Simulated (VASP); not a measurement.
# MgO (P6_3/mmc) in VASP: notebook, part 2 of 2

VASP 6.6.1. Earlier steps stand in the parts before.

### 3 Single point, LDA

The input, INCAR:

```
PREC = Accurate
ENCUT = 520
EDIFF = 1E-6
ISMEAR = 0
SIGMA = 0.05
LREAL = False
LASPH = True
NELM = 60
ALGO = Normal
ISIF = 2
LWAVE = False
LCHARG = True
GGA = CA
LELF = True
LVHAR = True
NBANDS = 16
```

The input, KPOINTS:

```
regular mesh
0
Gamma
  12 12 6
```

The input, POSCAR:

```
MgO
1.0
    3.4863778627      0.0000000000      0.0000000000
   -1.7431889314      3.0192917963      0.0000000000
    0.0000000000      0.0000000000      4.1780412200
Mg O
2 2
Direct
    0.6666666667      0.3333333333      0.7500000000
    0.3333333333      0.6666666667      0.2500000000
    0.6666666667      0.3333333333      0.2500000000
    0.3333333333      0.6666666667      0.7500000000
```

Potentials or basis: VASP PAW LDA potentials, release 64 (Mg, O).

Run with:

```sh
$ cat potpaw_LDA.64/Mg/POTCAR potpaw_LDA.64/O/POTCAR > POTCAR
$ mpirun -np 1 vasp_std > vasp.out
```

OUTCAR:

```text
PREC = Accurate
   ENCUT = 520
   EDIFF = 1E-6
   ISMEAR = 0
   LREAL = False
   LASPH = True
   NELM = 60
   ISIF = 2
   GGA = CA

 ion  position               nearest neighbor table
   1  0.667  0.333  0.750-   4 2.01   4 2.01   4 2.01   3 2.09   3 2.09   2 2.90   2 2.90   2 2.90
                             2 2.90   2 2.90   2 2.90
   2  0.333  0.667  0.250-   3 2.01   3 2.01   3 2.01   4 2.09   4 2.09   1 2.90   1 2.90   1 2.90
                             1 2.90   1 2.90   1 2.90
   3  0.667  0.333  0.250-   2 2.01   2 2.01   2 2.01   1 2.09   1 2.09
   4  0.333  0.667  0.750-   1 2.01   1 2.01   1 2.01   2 2.09   2 2.09

  LATTYP: Found a hexagonal cell.
 ALAT       =     3.4863778627
 C/A-ratio  =     1.1983902447

  Lattice vectors:

 A1 = (   3.4863778627,   0.0000000000,   0.0000000000)
 A2 = (  -1.7431889314,   3.0192917963,   0.0000000000)
 A3 = (   0.0000000000,   0.0000000000,   4.1780412200)

Analysis of symmetry for initial positions (statically):
=====================================================================
 Subroutine PRICEL returns:
 Original cell was already a primitive cell.

 Routine SETGRP: Setting up the symmetry group for a
 hexagonal supercell.

 Subroutine GETGRP returns: Found 24 space group operations
 (whereof 12 operations were pure point group operations)
 out of a pool of 24 trial point group operations.

The static configuration has the point symmetry D_3d.
 The point group associated with its full space group is D_6h.

Analysis of symmetry for dynamics (positions and initial velocities):
=====================================================================
 Subroutine PRICEL returns:
 Original cell was already a primitive cell.

 Routine SETGRP: Setting up the symmetry group for a
 hexagonal supercell.

 Subroutine GETGRP returns: Found 24 space group operations
 (whereof 12 operations were pure point group operations)
[... 122 lines left out ...]
   ISMEAR =     0;   SIGMA  =   0.05  broadening in eV -4-tet -1-fermi 0-gaus
   EFERMI_NEDOS =   21; number of points for ismear=-14 and -15
   IALGO  =     38    algorithm
   IMIX   =      4    mixing-type and parameters
     AMIX     =   0.40;   BMIX     =  1.00
     AMIX_MAG =   1.60;   BMIX_MAG =  1.00
  volume/ion in A,a.u.               =      10.99        74.20
  Fermi-wavevector in a.u.,A,eV,Ry     =   1.168685  2.208494 18.583167  1.365824
  Thomas-Fermi vector in A             =   2.305168
   LORBIT       =      0    0 simple, 1 ext, 2 COOP (PROOUT), +10 PAW based schemes
   GGA     = CA    functional components
   LHFCALC =     F    Hartree Fock is set to
   AEXX    =    0.0000 exact exchange contribution
   IVDW    =     0    specifies the selected vdW correction
   LEPSILON=     F    determine dielectric tensor
   LRPA    =     F    only Hartree local field effects (RPA)
 non-spin polarized calculation
 Gauss-broadening in eV      SIGMA  =   0.05
  energy-cutoff  :      520.00
  volume of cell :       43.98
 maximum number of plane-waves:      1204
 NGX is ok and might be reduce to    28
   NGX = 13   NGY = 13   NGZ = 15

 number of electron      15.9999999 magnetization

 Free energy of the ion-electron system (eV)
  ---------------------------------------------------
  ext. energy  EPLUGINS =         0.00000000
  ---------------------------------------------------
  free energy    TOTEN  =       -26.49679977 eV

  energy without entropy =      -26.49679977  energy(sigma->0) =      -26.49679977

 E-fermi :   1.9012     XC(G=0): -10.6013

 val. band max:        1.6800457765   @ k =   0.0000   0.0000   0.0000
 cond. band min:       5.0141908897   @ k =   0.0000   0.0000   0.0000
 fundamental gap:      3.3341451132
 Fermi energy:         1.9011909762

 k-point     1 :       0.0000    0.0000    0.0000
  band No.  band energies     occupation
      1     -14.9787      2.00000
      2     -13.5042      2.00000
      3      -2.0258      2.00000
      4      -0.0803      2.00000
      5      -0.0803      2.00000
      6       0.8685      2.00000
[... 433 lines left out ...]
      3      -1.8767      2.00000
      4      -1.0259      2.00000
      5      -0.4827      2.00000
      6      -0.2809      2.00000
[... 8 lines left out ...]
     15      15.6356      0.00000
     16      15.9313      0.00000

 [... further k-points ...]
[... 5 lines left out ...]
  --------------------------------------------------------------------------------------
  -------------------------------------------------------------------------------------
  Total       -1.5730929     -1.5730929     -1.5852412      0.0000000     -0.0000000      0.0000000
  in kB      -57.3076615    -57.3076615    -57.7502241      0.0000000     -0.0000000      0.0000000
  external PRESSURE =     -57.4551824 kB  Pullay stress =       0.0000000 kB

 VOLUME and BASIS-vectors are now :
 -----------------------------------------------------------------------------
  energy-cutoff  :      520.00
  volume of cell :       43.98
      direct lattice vectors                 reciprocal lattice vectors
     3.486377863  0.000000000  0.000000000     0.286830642  0.165601748  0.000000000
    -1.743188931  3.019291796  0.000000000     0.000000000  0.331203497  0.000000000
     0.000000000  0.000000000  4.178041220     0.000000000  0.000000000  0.239346609

 POSITION                                       TOTAL-FORCE (eV/Angst)
 -----------------------------------------------------------------------------------
      1.74319      1.00643      3.13353         0.000000      0.000000     -0.000000
     -0.00000      2.01286      1.04451         0.000000     -0.000000     -0.000000
      1.74319      1.00643      1.04451         0.000000     -0.000000      0.000000
     -0.00000      2.01286      3.13353        -0.000000      0.000000      0.000000
 -----------------------------------------------------------------------------------
    total drift:                               -0.000000      0.000000     -0.000000

  FREE ENERGIE OF THE ION-ELECTRON SYSTEM (eV)
  ---------------------------------------------------
  free  energy   TOTEN  =       -26.4967997717 eV

  energy  without entropy=      -26.4967997717  energy(sigma->0) =      -26.49679977
```

Wall time 21 s (1 thread of Intel Xeon 6975P-C (Granite Rapids), shared host); peak memory 0.18 GiB.

What came out:

| Property | Result |
| --- | --- |
| Free energy | -26.4968 eV |
| Pressure | -5.7 GPa |
| Band gap on the k mesh | 3.33 eV, direct |

Levels at points of the mesh, in eV from the valence-band top:
| k point | band 4 | band 5 | band 6 | band 7 | band 8 | band 9 | band 10 | band 11 | band 12 | band 13 |
| --- | --- | --- | --- | --- | --- | --- | --- | --- | --- | --- |
| (0.00, 0.00, 0.00) | -1.76 | -1.76 | -0.81 | -0.81 | 0.00 | 3.33 | 9.24 | 12.07 | 12.26 | 12.26 |
| (0.50, 0.00, 0.00) | -2.41 | -2.38 | -1.99 | -1.33 | -0.53 | 6.82 | 8.92 | 9.67 | 11.85 | 12.73 |
| (0.00, 0.00, 0.50) | -2.46 | -1.31 | -1.31 | -1.31 | -1.31 | 6.34 | 6.34 | 12.62 | 12.62 | 12.62 |
| (0.50, 0.00, 0.50) | -3.95 | -1.56 | -1.56 | -0.83 | -0.83 | 7.15 | 7.15 | 11.77 | 11.77 | 13.83 |

### 4 Single point, LDA

The input, INCAR:

```
PREC = Accurate
ENCUT = 600
EDIFF = 1E-6
ISMEAR = 0
SIGMA = 0.05
LREAL = False
LASPH = True
NELM = 120
ALGO = Normal
ISIF = 2
LWAVE = False
LCHARG = True
GGA = CA
LELF = True
LVHAR = True
NBANDS = 24
GGA_COMPAT = False
```

KPOINTS is that of step 3.

POSCAR is that of step 3.

Potentials or basis: VASP PAW LDA potentials, release 64 (Mg_sv, O).

Run with:

```sh
$ cat potpaw_LDA.64/Mg_sv/POTCAR potpaw_LDA.64/O/POTCAR > POTCAR
$ mpirun -np 1 vasp_std > vasp.out
```

It took 99 s on 1 thread of Intel Xeon Platinum 8259CL at 2.50GHz (Skylake/Cascade Lake), shared host; peak memory 0.2 GiB.

It converged, with:

```yaml
Free_energy: -26.1645 eV
Pressure: -3.7 GPa
Band_gap_on_the_k_mesh: 3.35 eV, direct
```

Stress tensor (GPa, compression positive):
```
-3.66  0.00  0.00
 0.00 -3.66  0.00
 0.00  0.00 -3.86
```

Levels at points of the mesh, in eV from the valence-band top:
```tsv
k point	band 13	band 14	band 15	band 16	band 17	band 18	band 19	band 20
(0.00, 0.00, 0.00)	-1.75	-0.81	-0.81	0.00	3.35	9.28	12.06	12.26
(0.50, 0.00, 0.00)	-2.37	-1.99	-1.32	-0.52	6.82	8.94	9.66	11.90
(0.00, 0.00, 0.50)	-1.30	-1.30	-1.30	-1.30	6.35	6.35	12.62	12.62
(0.50, 0.00, 0.50)	-1.56	-1.56	-0.83	-0.83	7.15	7.15	11.79	11.79
```

Caveat: the cutoff is under 1.25 times the usual one of these potentials, so pressure, stress and relaxed cells hold a basis-set (Pulay) error.

### 5 Single point, LDA

The input, INCAR:

```
ALGO     = Normal         # electronic algorithm
EDIFF    = 1E-6           # SCF threshold, eV
ENCUT    = 600            # plane-wave cutoff, eV
GGA_COMPAT= F            
ISIF     = 2              # what is computed and relaxed
ISMEAR   = 0              # smearing method
LASPH    = T              # aspherical terms in the spheres
LCHARG   = T              # write CHGCAR
LELF     = T              # ELF
LREAL    = F              # projectors in reciprocal space
LVHAR    = T            
LWAVE    = F              # write WAVECAR
NBANDS   = 24             # bands
NELM     = 120            # most SCF steps
PREC     = Accurate       # precision mode
SIGMA    = 0.05           # smearing width, eV
```

The input, KPOINTS:

```
k-points
0
Gamma
  6 6 6
```

POSCAR is that of step 4.

Run with:

```sh
$ cat potpaw_LDA.64/Mg_sv/POTCAR potpaw_LDA.64/O/POTCAR > POTCAR
$ mpirun -np 1 vasp_std > vasp.out
```

It took 16 s on 1 thread of AMD EPYC 9R45 (Zen 5), shared host; peak memory 0.13 GiB.

It converged, with:

* Free energy: -26.1644 eV
* Pressure: -3.7 GPa
* Band gap on the k mesh: 3.35 eV, direct

Stress tensor (GPa, compression positive):
```
-3.66  0.00  0.00
 0.00 -3.66  0.00
 0.00  0.00 -3.86
```

Levels at points of the mesh, in eV from the valence-band top:
| k point | band 14 | band 15 | band 16 | band 17 | band 18 | band 19 |
| --- | --- | --- | --- | --- | --- | --- |
| (0.00, 0.00, 0.00) | -0.81 | -0.81 | 0.00 | 3.35 | 9.28 | 12.06 |
| (0.50, 0.00, 0.00) | -1.99 | -1.32 | -0.52 | 6.82 | 8.94 | 9.66 |
| (0.00, 0.00, 0.50) | -1.30 | -1.30 | -1.30 | 6.35 | 6.35 | 12.62 |
| (0.50, 0.00, 0.50) | -1.56 | -0.83 | -0.83 | 7.15 | 7.15 | 11.79 |

Caveat: the cutoff is under 1.25 times the usual one of these potentials, so pressure, stress and relaxed cells hold a basis-set (Pulay) error. LDA gaps usually lie below the measured ones, often by a third to a half.

### 6 Summary

| potentials or basis | k mesh | cutoff (eV) | second run | gap on the mesh (eV) | pressure (GPa) |
| --- | --- | --- | --- | --- | --- |
| VASP PAW LDA potentials, release 64 (Mg, O) | 6 × 6 × 6 | 520 | - | 3.33 | -5.7 |
| VASP PAW LDA potentials, release 64 (Mg, O) | 12 × 12 × 6 | 520 | - | 3.33 | -5.7 |
| VASP PAW LDA potentials, release 64 (Mg_sv, O) | 12 × 12 × 6 | 600 | valence_matched | 3.35 | -3.7 |
| VASP PAW LDA potentials, release 64 (Mg_sv, O) | 6 × 6 × 6 | 600 | valence_matched | 3.35 | -3.7 |

Alike in all rows: task single point; level LDA; no spin polarisation; cell as given; smearing gaussian 0.05 eV.

Caveats: the cutoff is under 1.25 times the usual one of these potentials, so pressure, stress and relaxed cells hold a basis-set (Pulay) error (some runs).

Total energies depend on the potentials used, so only differences within one code and one set of settings carry meaning.

A second look at the settings:

A setting needs another look in some of the VASP runs behind these results. With these potentials the plane-wave cutoff is too low for an accurate stress. An incomplete basis shows most in the stress, where it acts as a false pressure (Pulay stress), and so also in a relaxed cell. The usual choice for stresses is about 1.3 times the largest ENMAX.

Each run in the table below was done again with the change shown and all else as before. No other runs are compared here.

| run | change | quantity | first run | second run |
| --- | --- | --- | --- | --- |
| MgO, LDA, 6×6×6 mesh, Mg_sv | ENCUT 600 → 650 | pressure (GPa) | -3.72 | -4.04 |
| MgO, LDA, 12×12×6 mesh, Mg_sv | ENCUT 600 → 650 | pressure (GPa) | -3.73 | -4.04 |

As far as this setting goes, the second runs' values are the better ones. The other settings and the input cells are as before, and weren't tested. What the text above works out from the first values needs another look.

All runs used VASP 6.6.1, the later ones in a build with local bug fixes that don't change this comparison. The second runs took 13 s to 42 s each on one core of an Intel Xeon, on a shared host.
